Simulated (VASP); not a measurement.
# GW-BSE spectrum of HgS

Aim: the optical spectrum of HgS with the electron-hole interaction. The cell has space group P3_221, a computed entry that need not be the common form of this compound. The start is a computed cell from the Materials Project.

Method: PBE; plane waves and PAW (Hg_sv_GW, S_GW), in the first sound run; inputs show where later runs differ, in VASP 6.6.1.

## Step 1: The structure

Symmetry: P3_221, No. 154, trigonal system. The conventional cell has a = 4.431 Å, b = 4.431 Å, c = 9.746 Å, α = 90.00°, β = 90.00°, γ = 120.00°. Nearest to Hg lie 2 S at 2.39 Å. Nearest to S lie 2 Hg at 2.39 Å. Farther neighbours and most contacts between anions are not listed.

Structure file:

```cif
data_structure
_symmetry_space_group_name_H-M 'P3_221'
_symmetry_Int_Tables_number 154
_cell_length_a 4.4307
_cell_length_b 4.4307
_cell_length_c 9.7456
_cell_angle_alpha 90.000
_cell_angle_beta 90.000
_cell_angle_gamma 120.000
_cell_volume 165.69
loop_
_atom_site_label
_atom_site_type_symbol
_atom_site_symmetry_multiplicity
_atom_site_Wyckoff_symbol
_atom_site_fract_x
_atom_site_fract_y
_atom_site_fract_z
_atom_site_occupancy
Hg1 Hg 3 a 0.24155 0.00000 0.66667 1
S1 S 3 b 0.54349 0.00000 0.16667 1
```

## Step 2: Ground state

The orbitals come from a self-consistent PBE run with a tight EDIFF and a narrow smearing. KPOINTS_OPT adds the bands along a path, which shows whether the mesh holds the band edges.

File INCAR:

```
SYSTEM = HgS
PREC = Accurate
ENCUT = 330
EDIFF = 1E-08
NELM = 100
ISMEAR = 0
SIGMA = 0.01
LREAL = .FALSE.
ALGO = Normal
GGA = PE
NBANDS = 48
LORBIT = 11
LWAVE = .TRUE.
LCHARG = .FALSE.
KPAR = 8
```

File POSCAR:

```
HgS
1.0
    4.4307081365      0.0000000000      0.0000000000
   -2.2153540683      3.8371058030      0.0000000000
    0.0000000000      0.0000000000      9.7455910000
Hg S
3 3
Direct
    0.2415500000      0.0000000000      0.6666666700
    0.7584500000      0.7584500000      0.0000000000
    0.0000000000      0.2415500000      0.3333333300
    0.5434880000      0.0000000000      0.1666666700
    0.4565120000      0.4565120000      0.5000000000
    0.0000000000      0.5434880000      0.8333333300
```

File KPOINTS:

```
Automatic mesh
0
Gamma
6 6 2
0 0 0
```

File KPOINTS_OPT:

```
Line mode
12
Line-mode
Reciprocal
  0.00000000   0.00000000   0.00000000 GAMMA
  0.50000000   0.00000000   0.00000000 M

  0.50000000   0.00000000   0.00000000 M
  0.33333333   0.33333333   0.00000000 K

  0.33333333   0.33333333   0.00000000 K
  0.00000000   0.00000000   0.00000000 GAMMA

  0.00000000   0.00000000   0.00000000 GAMMA
  0.00000000   0.00000000   0.50000000 A

  0.00000000   0.00000000   0.50000000 A
  0.50000000   0.00000000   0.50000000 L

  0.50000000   0.00000000   0.50000000 L
  0.33333333   0.33333333   0.50000000 H

  0.33333333   0.33333333   0.50000000 H
  0.00000000   0.00000000   0.50000000 A

  0.50000000   0.00000000   0.50000000 L
  0.50000000   0.00000000   0.00000000 M

  0.33333333   0.33333333   0.00000000 K
  0.33333333   0.33333333   0.50000000 H
```

Potentials, in the order of the species: Hg_sv_GW and S_GW (PBE family, release 64).

On the command line:

```
$ mpirun -np 8 vasp_std
```

Log:

```text
[banner, memory and clock lines left out]
running    8 mpi-ranks, on    1 nodes
 distrk:  each k-point on    1 cores,    8 groups
 distr:  one band on    1 cores,    1 groups

 POSCAR found type information on POSCAR HgS
 POSCAR found :  2 types and       6 ions
|                                                                             |
|           W    W    AA    RRRRR   N    N  II  N    N   GGGG   !!!           |
|           W    W   A  A   R    R  NN   N  II  NN   N  G    G  !!!           |
|           W    W  A    A  R    R  N N  N  II  N N  N  G       !!!           |
|           W WW W  AAAAAA  RRRRR   N  N N  II  N  N N  G  GGG   !            |
|           WW  WW  A    A  R   R   N   NN  II  N   NN  G    G                |
|           W    W  A    A  R    R  N    N  II  N    N   GGGG   !!!           |
|                                                                             |
|     For optimal performance we recommend to set                             |
|       NCORE = 2 up to number-of-cores-per-socket                            |
|     NCORE specifies how many cores store one orbital (NPAR=cpu/NCORE).      |
|     This setting can greatly improve the performance of VASP for DFT.       |
|     The default, NCORE=1 might be grossly inefficient on modern             |
|     multi-core architectures or massively parallel machines. Do your [...]  |
|     Unfortunately you need to use the default for GW and RPA                |
|     calculations (for HF NCORE is supported but not extensively tested      |
|     yet).                                                                   |
|                                                                             |

 LDA part: xc-table for (Slater+PW92), standard interpolation
 POSCAR, INCAR and KPOINTS ok, starting setup
 FFT: planning ... GRIDC
 FFT: planning ... GRID_SOFT
 FFT: planning ... GRID
 WAVECAR not read
 entering main loop
       N       E                     dE             d eps       ncg     rms          rms(c)
DAV:   1     0.857076494084E+03    0.85708E+03   -0.41060E+04  1568   0.122E+03
DAV:   2     0.611004559980E+02   -0.79598E+03   -0.74446E+03  1624   0.649E+02
DAV:   3    -0.119642654639E+02   -0.73065E+02   -0.71506E+02  1760   0.162E+02
DAV:   4    -0.154718116714E+02   -0.35075E+01   -0.35010E+01  2144   0.418E+01
DAV:   5    -0.155367587969E+02   -0.64947E-01   -0.64930E-01  2000   0.415E+00    0.462E+01
DAV:   6    -0.136372368218E+02    0.18995E+01   -0.43888E+00  2104   0.183E+01    0.352E+01
DAV:   7    -0.137234841479E+02   -0.86247E-01   -0.19821E+00  1656   0.758E+00    0.474E+00
DAV:   8    -0.135909307642E+02    0.13255E+00   -0.46815E-01  1752   0.409E+00    0.782E-01
DAV:   9    -0.135938768524E+02   -0.29461E-02   -0.53047E-02  1536   0.104E+00    0.431E-01
DAV:  10    -0.135937206759E+02    0.15618E-03   -0.35207E-03  2016   0.498E-01    0.136E-01
DAV:  11    -0.135937933676E+02   -0.72692E-04   -0.29634E-04  1784   0.991E-02    0.143E-01
DAV:  12    -0.135937774482E+02    0.15919E-04   -0.13698E-04  2040   0.853E-02    0.278E-02
DAV:  13    -0.135937797015E+02   -0.22533E-05   -0.14435E-05  1728   0.168E-02    0.249E-02
DAV:  14    -0.135937805238E+02   -0.82233E-06   -0.27662E-06  1784   0.793E-03    0.501E-03
DAV:  15    -0.135937806846E+02   -0.16072E-06   -0.58857E-07  1880   0.386E-03    0.341E-03
DAV:  16    -0.135937806131E+02    0.71495E-07   -0.38665E-08  1432   0.130E-03    0.433E-04
DAV:  17    -0.135937806172E+02   -0.41800E-08   -0.38965E-09   920   0.479E-04
   1 F= -.13593781E+02 E0= -.13593781E+02  d E =0.000000E+00
 Start KPOINTS_OPT (optional k-point list driver)
k-point batch [1-14\108]
       N       E                     dE             ncg
DAV:   1    -0.143447605289E+05   -0.27776E+05     1576
DAV:   2    -0.256729050442E+05   -0.11328E+05     1600
DAV:   3    -0.267276052991E+05   -0.10547E+04     1744
DAV:   4    -0.267772870860E+05   -0.49682E+02     2080
DAV:   5    -0.267784431449E+05   -0.11561E+01     1968
DAV:   6    -0.267784711723E+05   -0.28027E-01     2056
DAV:   7    -0.267784725617E+05   -0.13895E-02     2240
DAV:   8    -0.267784725812E+05   -0.19457E-04     2168
DAV:   9    -0.267784725818E+05   -0.62060E-06     1760
DAV:  10    -0.267784725818E+05   -0.34172E-07     1168
DAV:  11    -0.267784725818E+05   -0.10041E-08      968
[...]
k-point batch [99-108\108]
       N       E                     dE             ncg
DAV:   1    -0.321158948671E+04   -0.29426E+05     1128
DAV:   2    -0.111622615854E+05   -0.79507E+04     1136
DAV:   3    -0.118619357871E+05   -0.69967E+03     1224
DAV:   4    -0.118975820537E+05   -0.35646E+02     1528
DAV:   5    -0.118983973364E+05   -0.81528E+00     1368
DAV:   6    -0.118984144051E+05   -0.17069E-01     1552
DAV:   7    -0.118984152298E+05   -0.82469E-03     1576
DAV:   8    -0.118984152404E+05   -0.10638E-04     1512
DAV:   9    -0.118984152409E+05   -0.51563E-06     1232
DAV:  10    -0.118984152409E+05   -0.19556E-07      848
DAV:  11    -0.118984152410E+05   -0.35707E-08      696
 writing wavefunctions
```

Wall time 2.6 min (8 MPI ranks of AMD EPYC 7R43, shared host); peak memory 2.2 GiB; 20 min of CPU time.

The logs omit lines about the potential files and the build; timing stands in the text.

From OUTCAR (step 2):

```text
ion  position               nearest neighbor table
   1  0.242  0.000  0.667-   6 2.39   5 2.39
   2  0.758  0.758  0.000-   6 2.39   4 2.39
   3  0.000  0.242  0.333-   4 2.39   5 2.39
   4  0.543  0.000  0.167-   3 2.39   2 2.39
   5  0.457  0.457  0.500-   3 2.39   1 2.39
   6  0.000  0.543  0.833-   1 2.39   2 2.39

  LATTYP: Found a hexagonal cell.
 ALAT       =     4.4307081365
 C/A-ratio  =     2.1995560754

 Subroutine GETGRP returns: Found  6 space group operations
 (whereof  2 operations were pure point group operations)

The static configuration has the point symmetry C_2 .
 The point group associated with its full space group is D_3 .

 Found     14 irreducible k-points:

   k-points           NKPTS =     14   k-points in BZ     NKDIM =     14   number of bands    NBANDS=     48

   dimension x,y,z NGX =    28 NGY =   28 NGZ =   60
   dimension x,y,z NGXF=    56 NGYF=   56 NGZF=  120

   ENCUT  =  330.0 eV  24.25 Ry    4.92 a.u.   6.56  6.56 14.44*2*pi/ulx,y,z

   NELECT =      78.0000    total number of electrons

 k-points in reciprocal lattice and weights: Automatic mesh
   0.00000000  0.00000000  0.00000000       0.014
   0.16666667 -0.00000000  0.00000000       0.083
   0.33333333 -0.00000000  0.00000000       0.083
   0.50000000 -0.00000000  0.00000000       0.042
   0.16666667  0.16666667  0.00000000       0.083
   0.33333333  0.16666667  0.00000000       0.167
   0.33333333  0.33333333  0.00000000       0.028
   0.00000000  0.00000000  0.50000000       0.014
   0.16666667 -0.00000000  0.50000000       0.083
[...]
0.33333333  0.16666667  0.50000000       0.167
   0.33333333  0.33333333  0.50000000       0.028

 average (electrostatic) potential at core
       1 -90.8945       2 -90.8945       3 -90.8945       4 -91.6528       5 -91.6528
       6 -91.6528

 E-fermi :   2.4751

 k-point     1 :       0.0000    0.0000    0.0000
  band No.  band energies     occupation
    ...
     35       1.0724      2.00000
     36       1.0724      2.00000
     37       2.1716      2.00000
     38       2.2613      2.00000
     39       2.2613      2.00000
     40       3.9578      0.00000
     41       5.7282      0.00000
     42       5.7282      0.00000
     43       6.9639      0.00000
     44       6.9639      0.00000
    ...

 k-point     2 :       0.1667   -0.0000    0.0000
  band No.  band energies     occupation
    ...
     35       0.9953      2.00000
     36       1.2274      2.00000
     37       1.7874      2.00000
     38       2.0134      2.00000
     39       2.2080      2.00000
     40       4.3221      0.00000
     41       5.8257      0.00000
     42       6.0626      0.00000
     43       6.6042      0.00000
     44       7.0872      0.00000
    ...

 k-point     3 :       0.3333   -0.0000    0.0000
  band No.  band energies     occupation
    ...
     35       0.4282      2.00000
     36       0.8615      2.00000
     37       1.4333      2.00000
     38       1.8246      2.00000
     39       2.0203      2.00000
     40       4.9177      0.00000
     41       5.3151      0.00000
     42       5.8864      0.00000
     43       6.0953      0.00000
     44       7.6668      0.00000
    ...

  Total       -1.4177926     -1.4177926     -1.6720252      0.0000000      0.0000000      0.0000000
  in kB      -13.7100232    -13.7100232    -16.1684472      0.0000000      0.0000000      0.0000000
  external PRESSURE =     -14.5294978 kB  Pullay stress =       0.0000000 kB

  energy-cutoff  :      330.00
  volume of cell :      165.69
      direct lattice vectors                 reciprocal lattice vectors
     4.430708136  0.000000000  0.000000000     0.225697557  0.130306545  0.000000000
    -2.215354068  3.837105803  0.000000000     0.000000000  0.260613090  0.000000000
     0.000000000  0.000000000  9.745591000     0.000000000  0.000000000  0.102610504

 POSITION                                       TOTAL-FORCE (eV/Angst)
 -----------------------------------------------------------------------------------
      1.07024      0.00000      6.49706        -0.018589     -0.000000     -0.000000
      1.68024      2.91025      0.00000         0.009294      0.016098     -0.000000
     -0.53512      0.92685      3.24853         0.009294     -0.016098      0.000000
      2.40804      0.00000      1.62427         0.054345     -0.000000      0.000000
      1.01134      1.75168      4.87280        -0.027173     -0.047064     -0.000000
     -1.20402      2.08542      8.12133        -0.027173      0.047064     -0.000000
 -----------------------------------------------------------------------------------
    total drift:                               -0.000073      0.000032     -0.000000

  FREE ENERGIE OF THE ION-ELECTRON SYSTEM (eV)
  ---------------------------------------------------
  free  energy   TOTEN  =       -13.5937806172 eV

  energy  without entropy=      -13.5937806172  energy(sigma->0) =      -13.59378062

 total charge
# of ion       s       p       d       f       tot
--------------------------------------------------
    1        2.565   6.439   8.903   0.018  17.925
    2        2.565   6.439   8.903   0.018  17.925
    3        2.565   6.439   8.903   0.018  17.925
    4        1.347   2.273   0.034   0.000   3.654
    5        1.347   2.273   0.034   0.000   3.654
    6        1.347   2.273   0.034   0.000   3.654
--------------------------------------------------
tot         11.738  26.136  26.810   0.053  64.736

[... 3 further parts left out ...]
```

Numbers from this step:

```
free energy (TOTEN)               : -13.59 eV
Fermi energy                      : 2.475 eV
pressure                          : -1.453 GPa
least gap on mesh and path        : 1.669 eV
least direct gap on mesh and path : 1.697 eV
```

The highest empty bands on the path are converged less tightly, to about 0.1 eV. The electronic bands at the labelled points (eV, zero at the valence-band top; v1 is the highest filled band, c1 the lowest empty one):

```tsv
point	v4	v3	v2	v1	c1	c2	c3	c4
Γ	-1.22	-0.12	-0.03	-0.03	1.67	3.44	3.44	4.67
0.45 of the way	-1.22	-0.71	-0.36	-0.14	2.33	3.33	3.80	4.13
M	-1.56	-0.74	-0.53	-0.40	2.26	3.12	3.29	3.57
0.45 of the way	-1.53	-0.75	-0.65	-0.56	2.45	3.06	3.47	4.10
K	-2.12	-0.79	-0.58	-0.58	2.84	2.97	2.97	5.24
0.45 of the way	-1.38	-0.79	-0.78	-0.23	2.82	3.10	3.62	4.47
Γ	-1.22	-0.12	-0.03	-0.03	1.67	3.44	3.44	4.67
0.45 of the way	-1.18	-0.08	-0.06	0.00	1.86	3.11	3.38	4.49
A	-1.15	-0.08	-0.02	-0.02	2.45	2.45	3.25	4.51
0.45 of the way	-1.20	-0.58	-0.40	-0.17	2.63	2.86	3.79	4.17
L	-1.47	-1.37	-0.46	-0.44	2.34	3.04	3.36	4.01
0.45 of the way	-1.66	-1.35	-0.72	-0.43	2.61	3.04	3.78	3.98
H	-1.72	-1.30	-1.30	-0.51	3.05	3.41	3.41	4.92
0.45 of the way	-1.35	-0.70	-0.60	-0.37	2.69	2.98	3.63	4.56
A	-1.15	-0.08	-0.02	-0.02	2.45	2.45	3.25	4.51
jump to L	-1.47	-1.37	-0.46	-0.44	2.34	3.04	3.36	4.01
0.45 of the way	-1.53	-1.06	-0.51	-0.41	2.48	2.75	3.50	3.80
M	-1.56	-0.74	-0.53	-0.40	2.26	3.12	3.29	3.57
jump to K	-2.12	-0.79	-0.58	-0.58	2.84	2.97	2.97	5.24
0.55 of the way	-1.86	-1.05	-1.03	-0.46	2.96	3.12	3.29	5.06
H	-1.72	-1.30	-1.30	-0.51	3.05	3.41	3.41	4.92
```

Of the projections kept (Hg, S), the largest for each band there, as a share of the weight inside these atoms' spheres; weight between the spheres isn't counted:

```tsv
point	v4	v3	v2	v1	c1	c2	c3	c4
Γ	S 0.81	S 0.88	S 0.82	S 0.82	S 0.62	S 0.51	S 0.51	Hg 0.69
M	S 0.79	S 0.74	S 0.75	S 0.77	Hg 0.55	S 0.51	Hg 0.51	Hg 0.75
K	S 0.68	S 0.78	S 0.75	S 0.75	Hg 0.64	Hg 0.53	Hg 0.53	Hg 0.50
Γ	S 0.81	S 0.88	S 0.82	S 0.82	S 0.62	S 0.51	S 0.51	Hg 0.69
A	S 0.74	S 0.86	S 0.81	S 0.81	S 0.63	S 0.63	Hg 0.78	S 0.51
L	S 0.68	S 0.62	S 0.78	S 0.80	S 0.52	S 0.59	Hg 0.77	Hg 0.51
```

The cell has a gap of 1.67 eV on mesh and path. Spin-orbit coupling is left out, which can shift or reorder these edges. Forces of up to 0.054 eV/Å remain in these settings.

## Step 3: Empty bands

The next step needs empty bands that the ground-state run didn't converge, so the Hamiltonian is diagonalised exactly for NBANDS bands, in a single step. LOPTICS writes the k-derivatives of the orbitals (WAVEDER), which give the long-wavelength limit of the screening.

File INCAR:

```
SYSTEM = HgS
PREC = Accurate
ENCUT = 330
ISMEAR = 0
SIGMA = 0.01
LREAL = .FALSE.
GGA = PE
NBANDS = 384
ALGO = Exact
NELM = 1
LWAVE = .TRUE.
LCHARG = .FALSE.
LOPTICS = .TRUE.
NEDOS = 1000
CSHIFT = 0.1
```

POSCAR is that of step 2.

KPOINTS is that of step 2.

On the command line:

```
$ mpirun -np 8 vasp_std
```

Log:

```text
[banner, memory and clock lines left out]
running    8 mpi-ranks, on    1 nodes
 distrk:  each k-point on    8 cores,    1 groups
 distr:  one band on    1 cores,    8 groups

 POSCAR found type information on POSCAR HgS
 POSCAR found :  2 types and       6 ions
 [... a notice as in an earlier step ...]

 LDA part: xc-table for (Slater+PW92), standard interpolation
 found WAVECAR, reading the header
  number of bands has changed, file:    48 present:   384
  trying to continue reading WAVECAR, but it might fail
 POSCAR, INCAR and KPOINTS ok, starting setup
 FFT: planning ... GRIDC
 FFT: planning ... GRID_SOFT
 FFT: planning ... GRID
 reading WAVECAR
 random initialization beyond band           48
 the WAVECAR file was read successfully
 initial charge from wavefunction
 entering main loop
       N       E                     dE             d eps       ncg     rms          rms(c)
DIA:   1    -0.135937806090E+02   -0.13594E+02    0.00000E+00     0   0.000E+00
   1 F= -.13593781E+02 E0= -.13593781E+02  d E =-.349468E-16
 writing wavefunctions
 optical routines
 imaginary and real dielectric function
 recalculating local potential from charge density
 direction            1
 direction            2
 direction            3
```

The job ended after 2.2 min (8 MPI ranks; peak memory 2.9 GiB).

From OUTCAR (step 3):

```text
 Found     14 irreducible k-points:

   k-points           NKPTS =     14   k-points in BZ     NKDIM =     14   number of bands    NBANDS=    384

   NELECT =      78.0000    total number of electrons

 E-fermi :   2.3271

 k-point     6 :       0.3333    0.1667    0.0000
  band No.  band energies     occupation
    ...
     35       0.1713      2.00000
     36       0.7517      2.00000
     37       1.4763      2.00000
     38       1.5597      2.00000
     39       1.8342      2.00000
     40       4.9011      0.00000
     41       5.3477      0.00000
     42       5.7723      0.00000
     43       6.5147      0.00000
     44       7.3522      0.00000
    ...

  Total       -1.4183311     -1.4183311     -1.6726046      0.0000000      0.0000000     -0.0000000
  in kB      -13.7152309    -13.7152309    -16.1740499      0.0000000      0.0000000     -0.0000000
  external PRESSURE =     -14.5348372 kB  Pullay stress =       0.0000000 kB

 POSITION                                       TOTAL-FORCE (eV/Angst)
 -----------------------------------------------------------------------------------
      1.07024      0.00000      6.49706        -0.018581     -0.000000     -0.000000
      1.68024      2.91025      0.00000         0.009290      0.016091      0.000000
     -0.53512      0.92685      3.24853         0.009290     -0.016091      0.000000
      2.40804      0.00000      1.62427         0.054322     -0.000000      0.000000
      1.01134      1.75168      4.87280        -0.027161     -0.047044      0.000000
     -1.20402      2.08542      8.12133        -0.027161      0.047044     -0.000000
 -----------------------------------------------------------------------------------
    total drift:                               -0.000073      0.000032     -0.000000

  FREE ENERGIE OF THE ION-ELECTRON SYSTEM (eV)
  ---------------------------------------------------
  free  energy   TOTEN  =       -13.5937806090 eV

  energy  without entropy=      -13.5937806090  energy(sigma->0) =      -13.59378061

 plasma frequency squared (from intraband transitions) (eV^2)
  --------------------------------------------------------------------------------------
       0.000      -0.000       0.000
      -0.000       0.000      -0.000
       0.000      -0.000       0.000

[... 14 parts as in an earlier step ...]
```

The gap is read on the k-mesh alone, so it is an upper bound where the band edges lie off the mesh, and a coarse mesh can show a gap where there is none.

A gap read on the k-mesh alone can miss the band edges.

This step gave:

- gap on the k-mesh: 1.685 eV
- least direct gap on the k-mesh: 1.697 eV

WAVECAR now holds 384 bands for 78 electrons. Its independent-particle dielectric tensor has xx, yy, zz = 7.0, 7.0, 8.8 on this mesh. It isn't tested for convergence in mesh or bands and lacks local fields, and at a small direct gap a coarse mesh makes it too large, which overscreens the GW step.

(Part 1 of 3 ends here.)

[Lines on the potential files, build, host, timing and source positions are cut from VASP's logs without a mark.]

[Logs are printed without paths, hosts, clocks, repeated set-up lines and the standing remarks that a program may print on its own settings, such as how far it seeks lower states.]

[Hosts, paths, dates, database ids (printed as entryN), source tags and the programs' standing remarks are cut or masked in the printed files.]

[Pressures printed for these runs are not shown converged in the cutoff: they can be off by several GPa and have the wrong sign.]

[In band tables of VASP the shares of atoms and orbitals are scaled to a sum of 1 inside the atoms' spheres.]
